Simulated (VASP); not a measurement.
# CdS (Greenockite): GW quasiparticle gap

Aim: the quasiparticle gap of CdS (Greenockite), and what it costs to get it. The cell is of the wurtzite type, one of the forms listed for this formula. The start is a cell from a database of measured crystal structures.

Main program and level: VASP 6.6.1; LDA; plane waves and PAW (Cd, S), in the first sound run; inputs show where later runs differ.

Report form: the programs' logs are mostly left out.

The database entry behind the starting cell differs from later determinations by our own check (about 0.35 % long), so it need not match the best structure at ambient conditions.

## Step 1: The structure

It takes space group P6_3mc (No. 186, hexagonal). The conventional cell has a = 4.150 Å, b = 4.150 Å, c = 6.737 Å, α = 90.00°, β = 90.00°, γ = 120.00°. Cd has 4 S at 2.53 to 2.54 Å nearest. Nearest to S lie 4 Cd at 2.53 to 2.54 Å. Farther neighbours and most contacts between anions are not listed.

Coordinates:

```
Cd S
1.0
     4.15000    0.00000    0.00000
    -2.07500    3.59401    0.00000
     0.00000    0.00000    6.73700
Cd S
2 2
Direct
  0.66667 0.33333 0.50000
  0.33333 0.66667 0.00000
  0.66667 0.33333 0.87500
  0.33333 0.66667 0.37500
```

## Step 2: Relaxation

The atoms are relaxed first inside the given cell, which is kept (ISIF = 2), since band edges depend on the positions.

Contents of INCAR:

```
SYSTEM = CdS
PREC = Accurate
ENCUT = 400
EDIFF = 1E-06
NELM = 100
ISMEAR = 0
SIGMA = 0.05
LREAL = .FALSE.
ALGO = Normal
GGA = CA
NBANDS = 24
LWAVE = .FALSE.
LCHARG = .FALSE.
KPAR = 4
IBRION = 2
NSW = 60
ISIF = 2
EDIFFG = -0.01
```

Contents of POSCAR:

```
CdS
1.0
    4.1500000000      0.0000000000      0.0000000000
   -2.0750000000      3.5940054257      0.0000000000
    0.0000000000      0.0000000000      6.7370000000
Cd S
2 2
Direct
    0.6666666667      0.3333333333      0.5000000000
    0.3333333333      0.6666666667      0.0000000000
    0.6666666667      0.3333333333      0.8750000000
    0.3333333333      0.6666666667      0.3750000000
```

Contents of KPOINTS:

```
Automatic mesh
0
Gamma
6 6 3
0 0 0
```

PAW data sets: Cd and S (PBE family, release 64).

On the command line:

```bash
$ mpirun -np 4 vasp_std
```

Run time: 13 s. Hardware: 4 MPI ranks of AMD EPYC 7R43, shared host; peak memory 0.58 GiB; 51 s of CPU time.

The PAW data sets were made with PBE, though LDA sets exist; this is a small mismatch. The run keeps the 12 symmetry operations of its start, so it cannot find a distortion of lower symmetry.

The steps of the relaxation:

| step | energy less that of the first step (eV) | largest force (eV/Å) |
| --- | --- | --- |
| 1 | 0.0000 | 0.0634 |
| 2 | -0.0006 | 0.0339 |
| 3 | -0.0008 | 0.0011 |

Final coordinates:

```cif
data_structure
_symmetry_space_group_name_H-M 'P 1'
_symmetry_Int_Tables_number 1
_cell_length_a 4.1500
_cell_length_b 4.1500
_cell_length_c 6.7370
_cell_angle_alpha 90.000
_cell_angle_beta 90.000
_cell_angle_gamma 120.000
_cell_volume 100.48
loop_
_atom_site_label
_atom_site_type_symbol
_atom_site_fract_x
_atom_site_fract_y
_atom_site_fract_z
_atom_site_occupancy
Cd1 Cd 0.66667 0.33333 0.49903 1
Cd2 Cd 0.33333 0.66667 0.99903 1
S3 S 0.66667 0.33333 0.87597 1
S4 S 0.33333 0.66667 0.37597 1
```

Numbers from this step:

```
free energy (TOTEN) : -14.87 eV
Fermi energy        : 1.203 eV
pressure            : -2.883 GPa
```

At LDA, with these data sets, the largest force is down to 0.0011 eV/Å.

## Step 3: Empty bands

This step: LDA; plane waves and PAW (Cd_GW, S_GW) (VASP 6.6.1).

ALGO = Exact makes the empty bands from the converged ground state in one step. LOPTICS writes the k-derivatives of the orbitals (WAVEDER), which give the long-wavelength limit of the screening.

Contents of INCAR:

```
SYSTEM = CdS
PREC = Accurate
ENCUT = 300
ISMEAR = 0
SIGMA = 0.01
LREAL = .FALSE.
GGA = CA
NBANDS = 164
ALGO = Exact
NELM = 1
LWAVE = .TRUE.
LCHARG = .FALSE.
LOPTICS = .TRUE.
NEDOS = 1000
CSHIFT = 0.1
```

Contents of POSCAR:

```
CdS
1.0
    4.1500000000      0.0000000000      0.0000000000
   -2.0750000000      3.5940054257      0.0000000000
    0.0000000000      0.0000000000      6.7370000000
Cd S
2 2
Direct
    0.6666666667      0.3333333333      0.4990251040
    0.3333333333      0.6666666667      0.9990251040
    0.6666666667      0.3333333333      0.8759748960
    0.3333333333      0.6666666667      0.3759748960
```

Contents of KPOINTS:

```
Automatic mesh
0
Gamma
3 3 2
0 0 0
```

The projector-augmented-wave data sets are Cd_GW and S_GW (LDA family, release 64).

On the command line:

```bash
$ mpirun -np 4 vasp_std
```

It took 11 s on 4 MPI ranks; peak memory 0.63 GiB.

The gap is read on the k-mesh alone, so it is an upper bound where the band edges lie off the mesh.

A gap read on the k-mesh alone can miss the band edges.

Numbers from this step:

```
gap on the k-mesh              : 0.9022 eV
least direct gap on the k-mesh : 0.9022 eV
```

WAVECAR now holds 164 bands for 36 electrons. Its independent-particle dielectric tensor has xx, yy, zz = 24.4, 24.4, 20.4 on this mesh, which isn't tested for convergence in mesh or bands and lacks local fields.

## Step 4: G0W0, ENCUTGW 80, bands in the sums 164

This step: G0W0 on LDA; plane waves and PAW (Cd_GW, S_GW) (VASP 6.6.1).

G0W0 keeps orbitals and screening fixed and shifts each of the lowest NBANDSGW levels once.

Contents of INCAR:

```
SYSTEM = CdS
PREC = Accurate
ENCUT = 300
ISMEAR = 0
SIGMA = 0.01
LREAL = .FALSE.
GGA = CA
NBANDS = 164
ALGO = EVGW0
NELMGW = 1
ENCUTGW = 80
NOMEGA = 48
PRECFOCK = Fast
NBANDSGW = 28
LWAVE = .FALSE.
LCHARG = .FALSE.
```

POSCAR is that of step 3.

KPOINTS is that of step 3.

On the command line:

```bash
$ mpirun -np 4 vasp_std
```

Wall time 47 s (4 MPI ranks); peak memory 0.53 GiB.

This step gave:

* quasiparticle gap on the mesh: 1.712 eV
* smallest direct quasiparticle gap on the mesh: 1.712 eV
* gap of the starting orbitals on the mesh: 0.9022 eV

GW takes the gap from 0.902 to 1.712 eV. Spin-orbit coupling is left out. The value holds for 164 bands, ENCUTGW = 80 eV and this mesh, and isn't shown to be converged in them.

## Step 5: Empty bands

This step: LDA; plane waves and PAW (Cd_GW, S_GW) (VASP 6.6.1).

The empty bands are made again, for the run that follows.

Contents of INCAR:

```
SYSTEM = CdS
PREC = Accurate
ENCUT = 300
ISMEAR = 0
SIGMA = 0.01
LREAL = .FALSE.
GGA = CA
NBANDS = 300
ALGO = Exact
NELM = 1
LWAVE = .TRUE.
LCHARG = .FALSE.
LOPTICS = .TRUE.
NEDOS = 1000
CSHIFT = 0.1
```

POSCAR is that of step 4.

KPOINTS is that of step 4.

On the command line:

```bash
$ mpirun -np 4 vasp_std
```

It took 12 s on 4 MPI ranks; peak memory 0.63 GiB.

WAVECAR now holds 300 bands for 36 electrons.

## Step 6: G0W0, ENCUTGW 120, bands in the sums 300

This step: G0W0 on LDA; plane waves and PAW (Cd_GW, S_GW) (VASP 6.6.1).

ENCUTGW rises to 120 eV and the bands with it, to about the number of plane waves under that cutoff.

Contents of INCAR:

```
SYSTEM = CdS
PREC = Accurate
ENCUT = 300
ISMEAR = 0
SIGMA = 0.01
LREAL = .FALSE.
GGA = CA
NBANDS = 300
ALGO = EVGW0
NELMGW = 1
ENCUTGW = 120
NOMEGA = 48
PRECFOCK = Fast
NBANDSGW = 28
LWAVE = .FALSE.
LCHARG = .FALSE.
```

POSCAR is that of step 5.

KPOINTS is that of step 5.

On the command line:

```bash
$ mpirun -np 4 vasp_std
```

Elapsed: 95 s, on 4 MPI ranks; peak memory 0.91 GiB; 6.2 min of CPU time.

The gap is now 1.762 eV, +51 meV against the GW run before. Spin-orbit coupling is left out.

## Step 7: Empty bands

This step: LDA; plane waves and PAW (Cd_GW, S_GW) (VASP 6.6.1).

Contents of INCAR:

```
SYSTEM = CdS
PREC = Accurate
ENCUT = 300
ISMEAR = 0
SIGMA = 0.01
LREAL = .FALSE.
GGA = CA
NBANDS = 464
ALGO = Exact
NELM = 1
LWAVE = .TRUE.
LCHARG = .FALSE.
LOPTICS = .TRUE.
NEDOS = 1000
CSHIFT = 0.1
```

POSCAR is that of step 6.

KPOINTS is that of step 6.

On the command line:

```bash
$ mpirun -np 4 vasp_std
```

Run time: 12 s. Hardware: 4 MPI ranks; peak memory 0.66 GiB; 46 s of CPU time.

WAVECAR now holds 464 bands for 36 electrons.

## Step 8: G0W0, ENCUTGW 160, bands in the sums 464

This step: G0W0 on LDA; plane waves and PAW (Cd_GW, S_GW) (VASP 6.6.1).

ENCUTGW rises to 160 eV and the bands with it, to about the number of plane waves under that cutoff.

Contents of INCAR:

```
SYSTEM = CdS
PREC = Accurate
ENCUT = 300
ISMEAR = 0
SIGMA = 0.01
LREAL = .FALSE.
GGA = CA
NBANDS = 464
ALGO = EVGW0
NELMGW = 1
ENCUTGW = 160
NOMEGA = 48
PRECFOCK = Fast
NBANDSGW = 28
LWAVE = .FALSE.
LCHARG = .FALSE.
```

POSCAR is that of step 7.

KPOINTS is that of step 7.

On the command line:

```bash
$ mpirun -np 4 vasp_std
```

It took 2.9 min on 4 MPI ranks; peak memory 1.5 GiB.

The gap is now 1.794 eV, +31 meV against the GW run before. Spin-orbit coupling is left out.

## Step 9: Empty bands

This step: LDA; plane waves and PAW (Cd_GW, S_GW) (VASP 6.6.1).

Contents of INCAR:

```
SYSTEM = CdS
PREC = Accurate
ENCUT = 300
ISMEAR = 0
SIGMA = 0.01
LREAL = .FALSE.
GGA = CA
NBANDS = 648
ALGO = Exact
NELM = 1
LWAVE = .TRUE.
LCHARG = .FALSE.
LOPTICS = .TRUE.
NEDOS = 1000
CSHIFT = 0.1
```

POSCAR is that of step 8.

KPOINTS is that of step 8.

On the command line:

```bash
$ mpirun -np 4 vasp_std
```

Wall time 13 s (4 MPI ranks); peak memory 0.68 GiB.

WAVECAR now holds 648 bands for 36 electrons.

## Step 10: G0W0, ENCUTGW 200, bands in the sums 648

This step: G0W0 on LDA; plane waves and PAW (Cd_GW, S_GW) (VASP 6.6.1).

ENCUTGW rises to 200 eV and the bands with it, to about the number of plane waves under that cutoff.

Contents of INCAR:

```
SYSTEM = CdS
PREC = Accurate
ENCUT = 300
ISMEAR = 0
SIGMA = 0.01
LREAL = .FALSE.
GGA = CA
NBANDS = 648
ALGO = EVGW0
NELMGW = 1
ENCUTGW = 200
NOMEGA = 48
PRECFOCK = Fast
NBANDSGW = 28
LWAVE = .FALSE.
LCHARG = .FALSE.
```

POSCAR is that of step 9.

KPOINTS is that of step 9.

On the command line:

```bash
$ mpirun -np 4 vasp_std
```

Run time: 5.3 min. Hardware: 4 MPI ranks; peak memory 2.4 GiB; 21 min of CPU time.

The gap is now 1.817 eV, +23 meV against the GW run before. Spin-orbit coupling is left out.

## Step 11: Summary

This step: GW series: G0W0 on LDA; plane waves and PAW (VASP 6.6.1).

This step runs nothing: it gathers the runs above.

Numbers from this step:

* gap extrapolated to a complete basis: 1.861 eV
* direct gap extrapolated to a complete basis: 1.861 eV

Cost is wall time times ranks on a shared host, with the step that makes the empty bands. GW runs:

| level | bands | ENCUTGW (eV) | NOMEGA | k mesh | starting gap (eV) | quasiparticle gap (eV) | direct gap (eV) | cost (core minutes) |
| --- | --- | --- | --- | --- | --- | --- | --- | --- |
| G0W0 | 164 | 80 | 48 | 3x3x2 | 0.9022 | 1.712 | 1.712 | 3.85 |
| G0W0 | 300 | 120 | 48 | 3x3x2 | 0.9022 | 1.762 | 1.762 | 7.11 |
| G0W0 | 464 | 160 | 48 | 3x3x2 | 0.9022 | 1.794 | 1.794 | 12.48 |
| G0W0 | 648 | 200 | 48 | 3x3x2 | 0.9022 | 1.817 | 1.817 | 21.93 |

## Step 12: Outcome

```json
{
 "G0W0 on LDA, 648 bands, ENCUTGW 200 eV, NOMEGA 48, mesh 3×3×2": "0.902 → 1.817 eV",
 "G0W0 on LDA, 164 bands, ENCUTGW 80 eV, NOMEGA 48, mesh 3×3×2": "0.902 → 1.712 eV",
 "gap at a complete basis (linear in ENCUTGW^-3/2)": "1.86 eV"
}
```

**Reading.** G0W0 gives a quasiparticle gap of 1.817 eV on the mesh, 0.91 eV over the LDA gap on the same mesh. The steps of the series move the gap by +51, +31, +23 meV; the last costs 1.8 times the one before. The last step lies within a tolerance of 30 meV, picked for this account, and the last two together move the gap by +54 meV. Extrapolated from the last three points to a complete basis, the gap is 1.86 eV, +45 meV from the dearest run. The extrapolation removes the error of the response basis alone, at this mesh, ENCUT and data set. On a mesh this coarse the value is a test of cost more than a converged gap. In Cd_GW the d shell is in the valence without all the semicore s and p states of the same shell; those stay frozen in the core, and how far that moves the GW gap wasn't tested here. Spin-orbit coupling is left out; with Cd in the cell it can split or shift band edges, by an amount that depends on which atoms form them and isn't tested here. Not tabulated here, as repeats of values shown or as unfit to read for their mesh, reference level or band range: gaps (empty bands, relaxation); eps2 curves (empty bands); eps1 curves and static values (empty bands).

## Going back to the frequency grid

VASP gave no warning about it, but the frequency grid of the run of step 4 is coarse. With NOMEGA = 48 and the range left to VASP, the grid reaches 161 eV, and near 10 eV its points lie 0.48 eV apart. Unless CSHIFT is set, fewer frequencies also mean a wider broadening of the response, and a wide broadening shifts the quasiparticle levels.

The rerun takes more frequencies, sets the end of the grid's dense part (OMEGAMAX), and fixes CSHIFT so that grid and broadening can be tested one at a time. After a fresh ground state and empty bands, the GW step runs with these changes:

```diff
-NOMEGA = 48
+NOMEGA = 384
+KPAR = 2
+MAXMEM = 1400
+OMEGAMAX = 30
+CSHIFT = 0.2
```

MAXMEM only caps each rank's memory and KPAR shares the k points among the ranks. Started by `mpirun -np 8 vasp_std`, it gives these band edges in OUTCAR:

```text
 k-point   1 :       0.0000    0.0000    0.0000
  band No.  KS-energies  QP-energies   sigma(KS)   V_xc(KS)     V^pw_x(r,r')   Z            occupation Imag(sigma)
    ...
     18       2.3475       2.1095     -14.2085     -13.8730     -16.7715       0.7094       2.0000       0.0586
     19       3.2497       3.7838      -9.6457     -10.3725      -5.9061       0.7350       0.0000      -0.0594
```

One finer run alone wouldn't show convergence, so it is part of a series:

| run | NOMEGA | OMEGAMAX (eV) | CSHIFT (eV) | spacing near 10 eV (eV) | gap (eV) | wall time |
| --- | --- | --- | --- | --- | --- | --- |
| first run | 48 | default | default | 0.48 | 1.712 | 47 s |
| the same again | 48 | default | default | 0.48 | 1.712 | 23 s |
| test | 192 | 30 | 0.4 | 0.29 | 1.739 | 27 s |
| test | 192 | 30 | 0.2 | 0.29 | 1.674 | 26 s |
| rerun | 384 | 30 | 0.2 | 0.14 | 1.674 | 33 s |
| test | 384 | 30 | 0.1 | 0.14 | 1.659 | 34 s |

Doubling the grid from 192 to 384 points moves the gap by 1 meV. Halving the broadening from 0.4 to 0.2 eV moves it by 66 meV, and halving it again by 15 meV. That leaves about 0.04 eV of doubt from the frequency integration. Differences are taken before rounding. The first run was on 4 MPI ranks of AMD EPYC 7R43 (Zen 3), shared host. The new runs used another build of VASP 6.6.1, on 8 MPI ranks of AMD EPYC (Zen 4) in a virtual machine, shared host.

Each of these GW runs was repeated in this way:

| run | first gap (eV) | rerun (eV) | change (eV) | NOMEGA | last doubling (eV) | wall time, on various hosts |
| --- | --- | --- | --- | --- | --- | --- |
| G0W0 on LDA, 164 bands, ENCUTGW 80 eV (step 4) | 1.712 | 1.674 | -0.037 | 48 → 384 | +0.001 | 47 s (4 ranks) → 33 s (8 ranks) |
| G0W0 on LDA, 300 bands, ENCUTGW 120 eV (step 6) | 1.762 | 1.729 | -0.034 | 48 → 384 | -0.002 | 95 s (4 ranks) → 2.2 min (6 ranks) |
| G0W0 on LDA, 464 bands, ENCUTGW 160 eV (step 8) | 1.794 | 1.762 | -0.032 | 48 → 384 | -0.004 | 2.9 min (4 ranks) → 8.2 min (16 ranks) |
| G0W0 on LDA, 648 bands, ENCUTGW 200 eV (step 10) | 1.817 | 1.782 | -0.034 | 48 → 384 | -0.005 | 5.3 min (4 ranks) → 7.4 min (27 ranks) |

The coarse grids put every gap too high, by 0.03 to 0.04 eV. The reruns' values replace them. Differences between these gaps change by up to 0.005 eV. The gap extrapolated in ENCUTGW^(-3/2) (from 3 runs) becomes 1.828 eV in place of 1.861 eV. Any other number above that rests on the quasiparticle levels is still that of the coarse grid. The reruns keep the bands, response cutoff and k mesh of the first, so they say nothing about convergence in those.

[Lines on the potential files, build, host, timing and source positions are cut from VASP's logs without a mark.]

[Logs are printed without paths, hosts, clocks, repeated set-up lines and the standing remarks that a program may print on its own settings, such as how far it seeks lower states.]

[Hosts, paths, dates, database ids (printed as entryN), source tags and the programs' standing remarks are cut or masked in the printed files.]

[Pressures printed for these runs are not shown converged in the cutoff: they can be off by several GPa and have the wrong sign.]

[In band tables of VASP the shares of atoms and orbitals are scaled to a sum of 1 inside the atoms' spheres.]
